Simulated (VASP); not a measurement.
# How thick must a slab of Pb(111) be?, part 6 of 7 (continued)

How many layers does a slab of Pb(111) need before surface energy, work function and relaxation settle?

VASP 6.6.1; PBE; plane waves and PAW (Pb).

So far. Step 16 (Surface relaxation, layers 10): The run ended after 18 ionic steps, 0.034 eV below its first step, once the forces on the free atoms met EDIFFG = -0.01. Step 17 (The vacuum level, layers 10): The vacuum level lies 3.83 eV above the Fermi level at the upper face; both faces agree, as the slab has next to no dipole.

### Step 19. The vacuum level, layers 11

Changes to INCAR since step 18:

```diff
@@ -15,7 +15,6 @@
 KPAR = 4
-IBRION = 2
-NSW = 50
-ISIF = 2
-EDIFFG = -0.01
-POTIM = 0.4
-MAXMIX = 40
+IDIPOL = 3
+LDIPOL = .TRUE.
+DIPOL = 0.5 0.5 0.5
+LVHAR = .TRUE.
+LVACPOTAV = .TRUE.
```

POSCAR

```
Pb
1.0
    3.5566619275      0.0000000000      0.0000000000
    1.7783309637      3.0801595819      0.0000000000
    0.0000000000      0.0000000000     44.0400230329
Pb
11
Direct
    0.6666666700      0.6666666700      0.1721775548
    0.0000000000      0.0000000000      0.2348538795
    0.3333333300      0.3333333300      0.3014039268
    0.6666666700      0.6666666700      0.3678361859
    0.0000000000      0.0000000000      0.4340514556
    0.3333333300      0.3333333300      0.5000000000
    0.6666666700      0.6666666700      0.5659485444
    0.0000000000      0.0000000000      0.6321638141
    0.3333333300      0.3333333300      0.6985960732
    0.6666666700      0.6666666700      0.7651461205
    0.0000000000      0.0000000000      0.8278224452
```

KPOINTS is that of step 18.

The run is started by

```
$ mpirun -np 4 vasp_std
```

Output:

```text
[... set-up lines as in an earlier step ...]
 entering main loop
       N       E                     dE             d eps       ncg     rms          rms(c)
DAV:   1     0.183664786846E+03    0.18366E+03   -0.10153E+04  1254   0.669E+02
DAV:   2    -0.159918234937E+02   -0.19966E+03   -0.18862E+03  1714   0.126E+02
DAV:   3    -0.379014987334E+02   -0.21910E+02   -0.21420E+02  1507   0.472E+01
DAV:   4    -0.390313815690E+02   -0.11299E+01   -0.11120E+01  1948   0.107E+01
[...]
RMM:  23    -0.388876614171E+02   -0.54795E-05   -0.13582E-07   755   0.973E-04    0.102E-03
RMM:  24    -0.388876744850E+02   -0.13068E-04   -0.72006E-07  1069   0.173E-03    0.220E-03
RMM:  25    -0.388876751638E+02   -0.67881E-06   -0.38303E-08   645   0.792E-04
 [... a notice as in an earlier step ...]

 [... a notice as in an earlier step ...]

   1 F= -.38887675E+02 E0= -.38882452E+02  d E =-.156692E-01
```

Elapsed: 24 s, on 4 MPI ranks; peak memory 1.1 GiB; 90 s of CPU time.

Parts of OUTCAR (step 19):

```text
  Total       -0.6957125     -0.6957125      0.0939198      0.0000000      0.0000000      0.0000000
  in kB       -2.3103462     -2.3103462      0.3118920      0.0000000      0.0000000      0.0000000
  external PRESSURE =      -1.4362668 kB  Pullay stress =       0.0000000 kB

 POSITION                                       TOTAL-FORCE (eV/Angst)
 -----------------------------------------------------------------------------------
      3.55666      2.05344      7.58270        -0.000000      0.000000      0.007564
      0.00000      0.00000     10.34297         0.000000      0.000000     -0.010134
      1.77833      1.02672     13.27384        -0.000000     -0.000000      0.004408
      3.55666      2.05344     16.19951        -0.000000     -0.000000     -0.008284
      0.00000      0.00000     19.11564         0.000000      0.000000     -0.006267
      1.77833      1.02672     22.02001         0.000000      0.000000     -0.000000
      3.55666      2.05344     24.92439        -0.000000     -0.000000      0.006267
      0.00000      0.00000     27.84051         0.000000      0.000000      0.008284
      1.77833      1.02672     30.76619         0.000000      0.000000     -0.004408
      3.55666      2.05344     33.69705        -0.000000     -0.000000      0.010134
      0.00000      0.00000     36.45732         0.000000      0.000000     -0.007564
 -----------------------------------------------------------------------------------
    total drift:                               -0.000002     -0.000001      0.000086

  FREE ENERGIE OF THE ION-ELECTRON SYSTEM (eV)
  ---------------------------------------------------
  free  energy   TOTEN  =       -38.8876751638 eV

  energy  without entropy=      -38.8720059570  energy(sigma->0) =      -38.88245209

[... 2 parts as in an earlier step ...]

[... 1 further part left out ...]
[key lines of the parts left out:]
E-fermi :   2.2940
```

The planar average of the electrostatic potential oscillates, so the rows of the table below give means over windows of 2.92 Å about each position, cut where the curve ends. Its maxima inside the range that stand out by 2 % of the span (Å: eV): 9.0: 1.13, 11.8: 1.64, 14.7: 1.61, 17.6: 1.57, 20.6: 1.54, 23.5: 1.54, 26.4: 1.57, 29.3: 1.61, 32.2: 1.64, 35.1: 1.13. Its minima: 7.6: -10.1, 10.3: -10.1, 13.3: -10.2, 16.2: -10.2, 19.1: -10.2, 22.0: -10.2, 24.9: -10.2, 27.9: -10.2, 30.8: -10.2, 33.7: -10.1, 36.4: -10.1.

Zero at the Fermi level. Planar average of the electrostatic potential against height; means over each step:

```csv
height (Å),planar average of the electrostatic potential (eV)
1.46,3.75
4.38,3.66
7.30,-4.27
10.22,-4.59
13.14,-4.54
16.06,-4.53
18.98,-4.57
21.90,-4.55
24.82,-4.57
27.74,-4.53
30.66,-4.54
33.58,-4.53
36.50,-4.43
39.42,3.58
42.34,3.75
```

The program warns that the highest band is occupied in this run, so too few bands may distort its numbers.

The vacuum level lies 3.75 eV above the Fermi level at the upper face; both faces agree, as the slab has next to no dipole.

The program found no field-free point at its default tolerance, but its printed level agrees with the flat part of the planar average.

### Step 20. Relaxing the slab, layers 12

System of this step: Pb(111). The cell holds 12 atoms: 12 Pb. Cell: a = 3.557 Å, b = 3.557 Å, c = 46.944 Å, α = 90.0°, β = 90.0°, γ = 60.0°. It derives from Pb. 12 layers of fcc Pb, cut at this functional's lattice. Vacuum lies along c.

INCAR

```
SYSTEM = Pb
PREC = Normal
ENCUT = 320
EDIFF = 1E-06
NELM = 120
ISMEAR = 1
SIGMA = 0.15
LREAL = .FALSE.
ALGO = Fast
GGA = PE
NBANDS = 36
LORBIT = 11
LWAVE = .FALSE.
LCHARG = .FALSE.
KPAR = 4
IBRION = 2
NSW = 50
ISIF = 2
EDIFFG = -0.01
POTIM = 0.4
MAXMIX = 40
```

POSCAR

```
Pb
1.0
    3.5566619275      0.0000000000      0.0000000000
    1.7783309637      3.0801595819      0.0000000000
    0.0000000000      0.0000000000     46.9440253362
Pb
12
Direct
    0.3333333300      0.3333333300      0.1597647400
    0.6666666700      0.6666666700      0.2216257000
    0.0000000000      0.0000000000      0.2834866500
    0.3333333300      0.3333333300      0.3453476100
    0.6666666700      0.6666666700      0.4072085700
    0.0000000000      0.0000000000      0.4690695200
    0.3333333300      0.3333333300      0.5309304800
    0.6666666700      0.6666666700      0.5927914300
    0.0000000000      0.0000000000      0.6546523900
    0.3333333300      0.3333333300      0.7165133500
    0.6666666700      0.6666666700      0.7783743000
    0.0000000000      0.0000000000      0.8402352600
```

KPOINTS is that of step 19.

The run is started by

```
$ mpirun -np 4 vasp_std
```

Output:

```text
[banner, memory and clock lines left out]
running    4 mpi-ranks, on    1 nodes
[...]
LDA part: xc-table for (Slater+PW92), standard interpolation
 POSCAR, INCAR and KPOINTS ok, starting setup
[...]
entering main loop
       N       E                     dE             d eps       ncg     rms          rms(c)
DAV:   1     0.193967483453E+03    0.19397E+03   -0.10941E+04  1376   0.671E+02
DAV:   2    -0.178072226173E+02   -0.21177E+03   -0.20271E+03  1812   0.125E+02
DAV:   3    -0.413065777731E+02   -0.23499E+02   -0.22974E+02  1672   0.466E+01
DAV:   4    -0.425683358819E+02   -0.12618E+01   -0.12463E+01  2108   0.107E+01
[...]
RMM:  26    -0.424125873958E+02   -0.12092E-04   -0.12114E-06   921   0.253E-03    0.108E-02
RMM:  27    -0.424126017374E+02   -0.14342E-04   -0.32438E-06  1079   0.331E-03    0.688E-03
RMM:  28    -0.424126015731E+02    0.16437E-06   -0.14494E-07   768   0.135E-03
 [... a notice as in an earlier step ...]

   1 F= -.42412602E+02 E0= -.42412049E+02  d E =-.424126E+02
[... from here on, the cycles between the ionic steps are left out ...]
   2 F= -.42419313E+02 E0= -.42418826E+02  d E =-.671184E-02
   3 F= -.42434174E+02 E0= -.42433687E+02  d E =-.215729E-01
   4 F= -.42438326E+02 E0= -.42436862E+02  d E =-.257248E-01
   5 F= -.42440938E+02 E0= -.42439984E+02  d E =-.283365E-01
   6 F= -.42440937E+02 E0= -.42439953E+02  d E =-.283359E-01
   7 F= -.42441532E+02 E0= -.42440496E+02  d E =-.594110E-03
   8 F= -.42442487E+02 E0= -.42441258E+02  d E =-.154920E-02
   9 F= -.42442534E+02 E0= -.42441246E+02  d E =-.159634E-02
  10 F= -.42442778E+02 E0= -.42441518E+02  d E =-.244182E-03
  11 F= -.42443035E+02 E0= -.42441819E+02  d E =-.501062E-03
  12 F= -.42443095E+02 E0= -.42441963E+02  d E =-.561204E-03
  13 F= -.42443142E+02 E0= -.42441973E+02  d E =-.608546E-03
  14 F= -.42443380E+02 E0= -.42442232E+02  d E =-.238131E-03
  15 F= -.42443478E+02 E0= -.42442348E+02  d E =-.335540E-03
[...]
reached required accuracy - stopping structural energy minimisation
```

The job ended after 2.4 min (4 MPI ranks; peak memory 1.3 GiB; 9.4 min of CPU time).

OUTCAR, selected parts (step 20):

```text
  Total       -0.9342581     -0.9342581      0.5149721      0.0000000      0.0000000      0.0000000
  in kB       -2.9105920     -2.9105920      1.6043465      0.0000000      0.0000000      0.0000000
  external PRESSURE =      -1.4056125 kB  Pullay stress =       0.0000000 kB

 POSITION                                       TOTAL-FORCE (eV/Angst)
 -----------------------------------------------------------------------------------
      1.77833      1.02672      7.56442        -0.000000     -0.000000     -0.007348
      3.55666      2.05344     10.32968        -0.000000     -0.000000     -0.005710
      1.77833      3.08016     13.27846         0.000000      0.000000     -0.003547
      1.77833      1.02672     16.18119         0.000000      0.000000      0.003260
      3.55666      2.05344     19.11216         0.000000      0.000000     -0.008310
      0.00000      0.00000     22.00311         0.000000      0.000000     -0.002754
      1.77833      1.02672     24.94092        -0.000000      0.000000      0.002754
      3.55666      2.05344     27.83187         0.000000      0.000000      0.008310
      0.00000      0.00000     30.76284        -0.000000     -0.000000     -0.003260
      1.77833      1.02672     33.66557        -0.000000      0.000000      0.003547
      3.55666      2.05344     36.61435        -0.000000      0.000000      0.005710
      0.00000      0.00000     39.37961         0.000000      0.000000      0.007348
 -----------------------------------------------------------------------------------
    total drift:                               -0.000000     -0.000000      0.000002

  FREE ENERGIE OF THE ION-ELECTRON SYSTEM (eV)
  ---------------------------------------------------
  free  energy   TOTEN  =       -42.4434778627 eV

  energy  without entropy=      -42.4400893170  energy(sigma->0) =      -42.44234835

[... 1 part as in an earlier step ...]

[... 3 further parts left out ...]
[key lines of the parts left out:]
E-fermi :   2.4236
```

The run ended after 15 ionic steps, 0.031 eV below its first step, once the forces on the free atoms met EDIFFG = -0.01.

The program warns that the highest band is occupied in this run, so too few bands may distort its numbers.

### Step 21. The vacuum level, layers 12

Changes to INCAR since step 20:

```diff
@@ -15,7 +15,6 @@
 KPAR = 4
-IBRION = 2
-NSW = 50
-ISIF = 2
-EDIFFG = -0.01
-POTIM = 0.4
-MAXMIX = 40
+IDIPOL = 3
+LDIPOL = .TRUE.
+DIPOL = 0.5 0.5 0.5
+LVHAR = .TRUE.
+LVACPOTAV = .TRUE.
```

POSCAR

```
Pb
1.0
    3.5566619275      0.0000000000      0.0000000000
    1.7783309637      3.0801595819      0.0000000000
    0.0000000000      0.0000000000     46.9440253362
Pb
12
Direct
    0.3333333300      0.3333333300      0.1611369314
    0.6666666700      0.6666666700      0.2200424094
    0.0000000000      0.0000000000      0.2828572257
    0.3333333300      0.3333333300      0.3446911000
    0.6666666700      0.6666666700      0.4071264806
    0.0000000000      0.0000000000      0.4687094753
    0.3333333300      0.3333333300      0.5312905247
    0.6666666700      0.6666666700      0.5928735194
    0.0000000000      0.0000000000      0.6553089000
    0.3333333300      0.3333333300      0.7171427743
    0.6666666700      0.6666666700      0.7799575906
    0.0000000000      0.0000000000      0.8388630686
```

KPOINTS is that of step 20.

The run is started by

```
$ mpirun -np 4 vasp_std
```

Output:

```text
[... set-up lines as in an earlier step ...]
 entering main loop
       N       E                     dE             d eps       ncg     rms          rms(c)
DAV:   1     0.194807078203E+03    0.19481E+03   -0.10944E+04  1376   0.671E+02
DAV:   2    -0.176532846682E+02   -0.21246E+03   -0.20336E+03  1804   0.126E+02
DAV:   3    -0.413015600459E+02   -0.23648E+02   -0.23136E+02  1676   0.467E+01
DAV:   4    -0.425879390724E+02   -0.12864E+01   -0.12595E+01  2076   0.107E+01
[...]
RMM:  20    -0.424434253400E+02    0.17567E-04   -0.68048E-06  1540   0.558E-03    0.637E-02
RMM:  21    -0.424434006254E+02    0.24715E-04   -0.14526E-04  2305   0.195E-02    0.242E-02
RMM:  22    -0.424434004374E+02    0.18809E-06   -0.33919E-06  1396   0.400E-03
 [... a notice as in an earlier step ...]

 [... a notice as in an earlier step ...]

   1 F= -.42443400E+02 E0= -.42442275E+02  d E =-.337778E-02
```

Elapsed: 27 s, on 4 MPI ranks; peak memory 1.1 GiB.

From OUTCAR (step 21):

```text
  Total       -0.9277101     -0.9277101      0.5313487      0.0000000      0.0000000      0.0000000
  in kB       -2.8901924     -2.8901924      1.6553663      0.0000000      0.0000000      0.0000000
  external PRESSURE =      -1.3750062 kB  Pullay stress =       0.0000000 kB

 POSITION                                       TOTAL-FORCE (eV/Angst)
 -----------------------------------------------------------------------------------
      1.77833      1.02672      7.56442         0.000000     -0.000000     -0.007267
      3.55666      2.05344     10.32968        -0.000000     -0.000000     -0.005458
      0.00000      0.00000     13.27846        -0.000000     -0.000000     -0.003895
      1.77833      1.02672     16.18119        -0.000000      0.000000      0.003117
      3.55666      2.05344     19.11216         0.000000      0.000000     -0.008573
      0.00000      0.00000     22.00311         0.000000      0.000000     -0.002575
      1.77833      1.02672     24.94092        -0.000000     -0.000000      0.002575
      3.55666      2.05344     27.83187        -0.000000      0.000000      0.008573
      0.00000      0.00000     30.76284        -0.000000      0.000000     -0.003117
      1.77833      1.02672     33.66557         0.000000      0.000000      0.003895
      3.55666      2.05344     36.61435         0.000000     -0.000000      0.005458
      0.00000      0.00000     39.37961        -0.000000      0.000000      0.007267
 -----------------------------------------------------------------------------------
    total drift:                                0.000000      0.000000      0.000005

  FREE ENERGIE OF THE ION-ELECTRON SYSTEM (eV)
  ---------------------------------------------------
  free  energy   TOTEN  =       -42.4434004374 eV

  energy  without entropy=      -42.4400226563  energy(sigma->0) =      -42.44227451

[... 2 parts as in an earlier step ...]

[... 1 further part left out ...]
[key lines of the parts left out:]
E-fermi :   2.4168
```

The planar average of the electrostatic potential oscillates, so the rows of the table below give means over windows of 2.91 Å about each position, cut where the curve ends. Its maxima inside the range that stand out by 2 % of the span (Å: eV): 8.9: 1.15, 11.8: 1.66, 14.8: 1.56, 17.7: 1.63, 20.6: 1.52, 23.5: 1.63, 26.4: 1.52, 29.3: 1.63, 32.2: 1.56, 35.1: 1.66, 38.0: 1.15. Its minima: 7.6: -10.1, 10.3: -10.1, 13.3: -10.2, 16.2: -10.2, 19.1: -10.2, 22.0: -10.2, 24.9: -10.2, 27.8: -10.2, 30.7: -10.2, 33.6: -10.2, 36.7: -10.1, 39.3: -10.1.

Zero at the Fermi level. Planar average of the electrostatic potential against height; means over each step:

```csv
height (Å),planar average of the electrostatic potential (eV)
1.46,3.84
4.37,3.71
7.28,-4.28
10.19,-4.62
13.10,-4.55
16.01,-4.55
18.91,-4.57
21.83,-4.58
24.73,-4.56
27.65,-4.59
30.55,-4.54
33.47,-4.56
36.38,-4.53
39.28,-4.53
42.20,3.56
45.11,3.84
```

The program warns that the highest band is occupied in this run, so too few bands may distort its numbers.

The vacuum level lies 3.79 eV above the Fermi level at the upper face; both faces agree, as the slab has next to no dipole.

The program warns that it found no field-free vacuum at its default tolerance, so these levels carry more doubt.

### A check: too few bands

Step 18, named below, is in an earlier part.

The log of the relaxation in step 18 has this warning:

```text
|     Your highest band is occupied at some k-points! Unless you are          |
|     performing a calculation for an insulator or semiconductor, without     |
|     unoccupied bands, you have included TOO FEW BANDS!! Please increase     |
|     the parameter NBANDS in file INCAR to ensure that the highest band      |
|     is unoccupied at all k-points. It is always recommended to include      |
|     a few unoccupied bands to accelerate the convergence of                 |
|     molecular-dynamics runs (even for insulators or semiconductors),        |
|     since the presence of unoccupied bands improves wavefunction            |
|     prediction and helps to suppress 'band-crossings'.                      |
```

With 33 bands, the top one holds electrons at some k points. With no empty band above it, the run can't tell whether further states should hold some too. If they should, the Fermi level and all that follows from it are off.

The rerun has more bands. Changes to INCAR:

```diff
-NBANDS = 33
+NBANDS = 56
```

Before and after:

| run | bands | energy (eV) | Fermi energy (eV) | wall time |
| --- | --- | --- | --- | --- |
| first run | 33 | -38.8825 | 2.294 | 1.9 min |
| the same again | 33 | -38.8825 | 2.294 | 4.4 min |
| test | 48 | -38.8825 | 2.292 | 4.8 min |
| rerun | 56 | -38.8825 | 2.292 | 4.2 min |

The last two rows agree within 0.0001 eV, so these results are converged in this setting to about that. The warning on the bands is gone from the rerun's log. The first run was on 4 MPI ranks of Intel Xeon 6975P-C (Granite Rapids), shared host. The new runs used another build of VASP 6.6.1, on 4 MPI ranks of AMD EPYC (Zen 4) in a virtual machine, shared host.

The Fermi energy goes from 2.294 to 2.292 eV. The other numbers above are still those of the first settings.

### Rerun: too few bands

The log of the work-function run in step 21 has this warning:

```text
|     Your highest band is occupied at some k-points! Unless you are          |
|     performing a calculation for an insulator or semiconductor, without     |
|     unoccupied bands, you have included TOO FEW BANDS!! Please increase     |
|     the parameter NBANDS in file INCAR to ensure that the highest band      |
|     is unoccupied at all k-points. It is always recommended to include      |
|     a few unoccupied bands to accelerate the convergence of                 |
|     molecular-dynamics runs (even for insulators or semiconductors),        |
|     since the presence of unoccupied bands improves wavefunction            |
|     prediction and helps to suppress 'band-crossings'.                      |
```

With 36 bands, the top one holds electrons at some k points. With no empty band above it, the run can't tell whether further states should hold some too. If they should, the Fermi level and all that follows from it are off.

The log of the same run has this warning:

```text
|     Did not find any points to average over, which means that no vacuum     |
|     field-free region was found. Please increase the size of  your cell     |
|     in the dimension of the dipole correction to obtain accurate            |
|     workfunction values.                                                    |
```

Levels are measured from the potential in the vacuum, so it has to be flat there. Widening the vacuum shows whether it was wide enough.

The rerun has more bands and has 16 Å more vacuum, with the slab unchanged. Changes to INCAR:

```diff
-NBANDS = 36
+NBANDS = 56
```

The runs of the test:

| run | bands | cell height (Å) | work function, upper face (eV) | wall time |
| --- | --- | --- | --- | --- |
| first run | 36 | 46.9 | 3.789 | 27 s |
| the same again | 36 | 46.9 | 3.789 | 54 s |
| test | 48 | 54.9 | 3.797 | 84 s |
| rerun | 56 | 62.9 | 3.797 | 93 s |

The last two rows agree within 0.001 eV, so these results are converged in these settings to about that. The warning on the bands is gone from the rerun's log. The warning on the vacuum is gone from the rerun's log. The first run was on 4 MPI ranks of Intel Xeon 6975P-C (Granite Rapids), shared host. The new runs used another build of VASP 6.6.1, on 4 MPI ranks of AMD EPYC (Zen 4) in a virtual machine, shared host.

The work function at the upper face goes from 3.789 to 3.797 eV (+0.2 %). The other numbers above are still those of the first settings.

(Part 6 of 7 ends here.)

[Lines on the potential files, build, host, timing and source positions are cut from VASP's logs without a mark.]

[Logs are printed without paths, hosts, clocks, repeated set-up lines and the standing remarks that a program may print on its own settings, such as how far it seeks lower states.]

[Hosts, paths, dates, database ids (printed as entryN), source tags and the programs' standing remarks are cut or masked in the printed files.]

[Runs that stopped without an error message from VASP are left out.]

[In band tables of VASP the shares of atoms and orbitals are scaled to a sum of 1 inside the atoms' spheres.]
